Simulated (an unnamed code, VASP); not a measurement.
## Cross-check of ZrTeSe between VASP and the unnamed code

One calculation is typed for both programs; each brings its own data sets. How far apart do they land? The cell is taken from a series of runs on this material, whose earlier steps may have relaxed, scaled, displaced or heated it; both programs get it as it stands.

Main program and level: unnamed code; plane waves, with VASP 6.6.1 beside it; PBE.

### 1. Set-up

The cell holds 3 atoms: 1 Zr, 1 Se and 1 Te. Its edges and angles: a = 3.889 Å, b = 4.006 Å, c = 30.000 Å, α = 90.0°, β = 90.0°, γ = 119.0°. Vacuum lies along c.

### 2. The unnamed code: zone-centre phonons, PBE, pair 1

The unnamed code runs on its PAW soft_1 files.

Second derivatives magnify differences that forces hide, and they need a tight electronic threshold.

The input, input.yaml:

```yaml
crystal:
  lattice:
    - [3.8889826561, 0.0, 0.0]
    - [-1.9444913281, 3.5026760859, 0.0]
    - [0.0, 0.0, 30.0]
  atoms:
    - { symbol: Zr, position: [0.0007012234, 0.0014024468, 0.3368443087] }
    - { symbol: Se, position: [0.3299167942, 0.6598335885, 0.3847691442] }
    - { symbol: Te, position: [0.6693819824, 0.3387639648, 0.2750532138] }
  periodic: [true, true, false]
kpoints:
  mp_grid: { grid: [12, 12, 1] }
hamiltonian:
  xc: pbe
  pseudopotentials: { kind: paw, paw: { folder: soft_1 } }
scf:
  occupations: { method: methfessel_paxton, width: 0.2 }
output:
  eigenvalues: true
phonons:
  method: dfpt
```

Started as:

```
dft run input.yaml --threads 4 --pin off --max-ram 16384MiB --backend cpu --events-out ev --progress --plain --runs-dir out
```

Numbers of over 12 decimals in the logs are rounded to 6 here.

The log of the run:

```text
zone centre: on kpoints.mp_grid the ground state, and the responses unless they are solved on pairs of k-points, stand on 43 of the mesh's 144 k-points, reduced under 2 symmetry operations, with k and −k counted as one. Each operation leaves every solved displacement unchanged or reverses it
Engine: dft, aarch64-unknown-linux-gnu
Pseudopotentials: kind: paw
Pseudopotential: Zr, paw, valence charge 12, recommended cutoff 420 eV (normal), soft_1/Zr.paw
Pseudopotential: Se, paw, valence charge 16, recommended cutoff 420 eV (normal), soft_1/Se.paw
Pseudopotential: Te, paw, valence charge 16, recommended cutoff 420 eV (normal), soft_1/Te.paw
Functional definition: PBE
  parameter kappa = 0.804
  parameter beta = 0.066725
  exchange = pbe_x(kappa = kappa, mu = beta*pi^2/3)
  correlation = pbe_c(beta = beta)
Crystal: 3 atoms, lattice volume = 408.655 Å³
Basis set: ecut = 420 eV, 8069 PW (Γ), exchange–correlation on 54×54×432 points (8 copies of the dense FFT grid, shifted against one another)
Bands: 27, of which v1, the nominal top of the filled ones, is band 22 counted from 1 (21 counted from 0)
Symmetry: 2 space group operations
k-points: 43 of 144 (time reversal used)
Non-local potential: Zr, projectors of the file, l = 0: 3, l = 1: 2, l = 2: 2, l = 3: 1
Non-local potential: Se, projectors of the file, l = 0: 2, l = 1: 2, l = 2: 3, l = 3: 1
Non-local potential: Te, projectors of the file, l = 0: 2, l = 1: 2, l = 2: 2, l = 3: 1
PAW form: soft (Blöchl's): semilocal exchange-correlation on the pseudo side does not see the compensation charge
PAW one-centre angular grid: Zr, 590 points (default); XC on 64 Gauss nodes
PAW one-centre angular grid: Se, 590 points (default); XC on 64 Gauss nodes
PAW one-centre angular grid: Te, 590 points (default); XC on 64 Gauss nodes
Initial density: superposition of atomic densities (neutral atoms: chi_scale 0, normalization atom)
Initial wavefunctions: pseudopotential atomic-orbital guess
Functional: x = pbe(κ = 0.804, μ = 0.219515), c = pbe(β = 0.066725)
SCF iter   1: F=—  HF=-16636.698895 eV  |F-HF|=—  |Δ(HF+E_count)|=         —  Δρ=1.50e-2  dr2=1.45e0  ethr=3.10e-3  ⟨swp⟩=12.7  Hψ=7700  notcnv=0
preconditioner: auto → LDOS  [insulator: Δε(μ)=0.244 eV  Ē_g=7.554 eV  σ=0.200 eV  W_gap=0.80  n_scr=38 (ndim 8)  ℏωp=7.3 eV  f_vac=0.754  D(μ)=0.16/eV (n_scr^D=2)  ε∞_Penn≈1.9  β→1.0]
SCF iter   2: F=—  HF=-16636.918127 eV  |F-HF|=—  |Δ(HF+E_count)|=   2.19e-1  S|Δr|=    0.00e0  Δρ=1.56e-2  dr2=2.20e0  ethr=3.10e-3  ⟨swp⟩=4.0  Hψ=3073  notcnv=0  defer=4
SCF iter   3: F=—  HF=-16636.344815 eV  |F-HF|=—  |Δ(HF+E_count)|=   5.73e-1  S|Δr|=    0.00e0  Δρ=2.26e-3  dr2=7.07e-2  ethr=3.10e-3  ⟨swp⟩=4.6  Hψ=3032  notcnv=0  defer=4
SCF iter   4: F=—  HF=-16636.340641 eV  |F-HF|=—  |Δ(HF+E_count)|=   4.17e-3  S|Δr|=    0.00e0  Δρ=1.09e-3  dr2=3.29e-2  ethr=1.61e-4  ⟨swp⟩=2.2  Hψ=1873  notcnv=0  defer=1
SCF iter   5: F=—  HF=-16636.337531 eV  |F-HF|=—  |Δ(HF+E_count)|=   3.11e-3  S|Δr|=    0.00e0  Δρ=3.93e-4  dr2=3.36e-3  ethr=7.48e-5  ⟨swp⟩=2.5  Hψ=1555  notcnv=0  defer=1
SCF iter   6: F=—  HF=-16636.336989 eV  |F-HF|=—  |Δ(HF+E_count)|=   5.42e-4  S|Δr|=    0.00e0  Δρ=1.29e-4  dr2=5.03e-5  ethr=7.65e-6  ⟨swp⟩=3.0  Hψ=1700  notcnv=0  defer=1
SCF iter   7: F=—  HF=-16636.337031 eV  |F-HF|=—  |Δ(HF+E_count)|=   4.24e-5  S|Δr|=    0.00e0  Δρ=4.75e-5  dr2=5.04e-6  ethr=1.14e-7  ⟨swp⟩=3.4  Hψ=2298  notcnv=0  defer=1
SCF iter   8: F=—  HF=-16636.337043 eV  |F-HF|=—  |Δ(HF+E_count)|=   1.19e-5  S|Δr|=    0.00e0  Δρ=1.30e-5  dr2=3.49e-7  ethr=1.15e-8  ⟨swp⟩=3.0  Hψ=2105  notcnv=0  defer=1
SCF iter   9: F=—  HF=-16636.337123 eV  |F-HF|=—  |Δ(HF+E_count)|=   7.94e-5  S|Δr|=    0.00e0  Δρ=2.50e-6  dr2=3.02e-8  ethr=7.92e-10  ⟨swp⟩=3.7  Hψ=2740  notcnv=0  defer=1
SCF iter  10: F=—  HF=-16636.337123 eV  |F-HF|=—  |Δ(HF+E_count)|=   1.20e-7  S|Δr|=    0.00e0  Δρ=7.22e-7  dr2=1.84e-9  ethr=6.85e-11  ⟨swp⟩=2.8  Hψ=2275  notcnv=0  defer=1
SCF iter  11: F=—  HF=-16636.337123 eV  |F-HF|=—  |Δ(HF+E_count)|=   1.35e-8  S|Δr|=    0.00e0  Δρ=2.06e-7  dr2=1.11e-10  ethr=4.17e-12  ⟨swp⟩=4.0  Hψ=2871  notcnv=0  defer=1
SCF iter  12: F=—  HF=-16636.337123 eV  |F-HF|=—  |Δ(HF+E_count)|=   2.49e-9  S|Δr|=    0.00e0  Δρ=5.69e-8  dr2=1.68e-11  ethr=1.00e-12  ⟨swp⟩=2.5  Hψ=1652  notcnv=0  defer=1
SCF iter  13: F=-16636.337123 eV  HF=-16636.337123 eV  |F-HF|=3.64e-12  |Δ(HF+E_count)|=  4.37e-10  S|Δr|=    0.00e0  Δρ=1.47e-8  dr2=4.11e-12  ethr=1.00e-12  ⟨swp⟩=13.7  Hψ=7712  notcnv=0
SCF 1 converged in 13 iterations: F = -16636.337123 eV  dr2 = 4.11e-12
  greatest PAW one-centre occupation: 1.000 electrons in one spin orbital (limit 2), on the Se atom at site 1 (counted from 0), in its partial waves of l = 2
DFPT response loops at Γ: preconditioner auto → none (partly filled bands, converged f_vac=0.762); β = 0.50; Broyden in place of MSR1
SCF converged after 13 iterations
Stability not checked: this state was not tested for a lower state beside it, because cold or Methfessel-Paxton smearing, or corrected tetrahedra, fill the levels in a way that the test cannot read (fill_not_monotonic; see scf.lower_state_search)
Free energy (F): -16636.337123 eV
Harris-Foulkes:  -16636.337123 eV  (|F-HF|=3.64e-12)
Internal energy: -16636.339437 eV  (E = F + TS)
E sigma→0 (E₀):  -16636.337701 eV
Entropy (-TS):   0.002314 eV (0.771 meV/atom)
Fermi energy:    -4.900631 eV
Step filling:    the computed levels leave a gap of 0.0257 eV = 0.1 smearing widths at the electron count; against every level under it full and every level over it empty, smearing changes F+E_penalty+E_count by +0.613 meV and its σ→0 estimate by +0.034 meV
--- Per-component energies (eV) ---
  E_band       = -1400.388048
  E_kinetic    = 596.458583
  E_local      = -79463.941383  (includes V_loc(G=0)·N_el)
  E_nonlocal   = -214.659578
  E_hartree    = 39367.960855
  E_xc         = -361.601366
  E_vxc        = -374.120367  (∫ρ·V_xc dr)
  E_paw        = -9765.924006  (= ΣΔE_a)
  E_vpaw       = -680.046629  (= ΣTr[D̂ρ^β])
  E_aug_tail   = -0.000310  (compensation charges beyond the density's cutoff)
  E_ewald      = 33205.367767
  E_smearing   = 0.002314  (= −TS)
  E_closure    = 0.000000  (closes the sum)
  Σ components = -16636.337123   (vs F -16636.337123, Δ=0.00e0)
--- Band table (eV; the first three rows and the last of 43) ---
  k-point 0: bands = [... 18 lower, -7.7764, -6.4143, -5.0170, -4.7757, -4.5131, -4.2767, -3.7453, -1.2863, ... 1 higher]
  k-point 1: bands = [... 18 lower, -7.7515, -6.2900, -5.6572, -5.0827, -4.3709, -3.9531, -3.5459, -1.6593, ... 1 higher]
  k-point 2: bands = [... 18 lower, -7.6917, -6.6843, -6.0513, -5.4689, -4.4488, -3.5410, -3.2668, -2.0940, ... 1 higher]
  k-point 42: bands = [... 18 lower, -8.0765, -7.5015, -7.2653, -6.6596, -3.9934, -3.4522, -2.8384, -1.9957, ... 1 higher]
--- Phonons (Γ-DFPT): 9 representative perturbations + reference, on 43 of 144 k-points (Σ response iterations 40) ---
  k mesh reduced under 2 symmetry operations, with k and −k counted as one. Each operation leaves every solved displacement unchanged or reverses it
  ASR residual: 6.850e-5 → 0.000e0 eV/Å²; symmetrization residual: 6.272e-5 eV/Å²
  ASR residual per site (eV/Å²): 6.85e-5 3.59e-5 3.84e-5
  Γ frequencies (cm⁻¹): 0.00 0.00 0.00 87.37 88.71 135.57 137.03 150.61 226.15
  non-analytic LO–TO correction: not included (Born effective charges unavailable; polar crystals: no LO–TO splitting at Γ)
```

Wall time 2.3 min (4 threads of Arm Neoverse V2, shared host); peak memory 2 GiB.

[end of part 1 of 3]

[Lines on the potential files, build, host, timing and source positions are cut from VASP's logs without a mark.]

[Logs are printed without paths, hosts, clocks, repeated set-up lines and the standing remarks that a program may print on its own settings, such as how far it seeks lower states.]

[Hosts, paths, dates, database ids (printed as entryN), source tags and the programs' standing remarks are cut or masked in the printed files.]

[VASP runs that did not converge can be left out without a line of their own.]
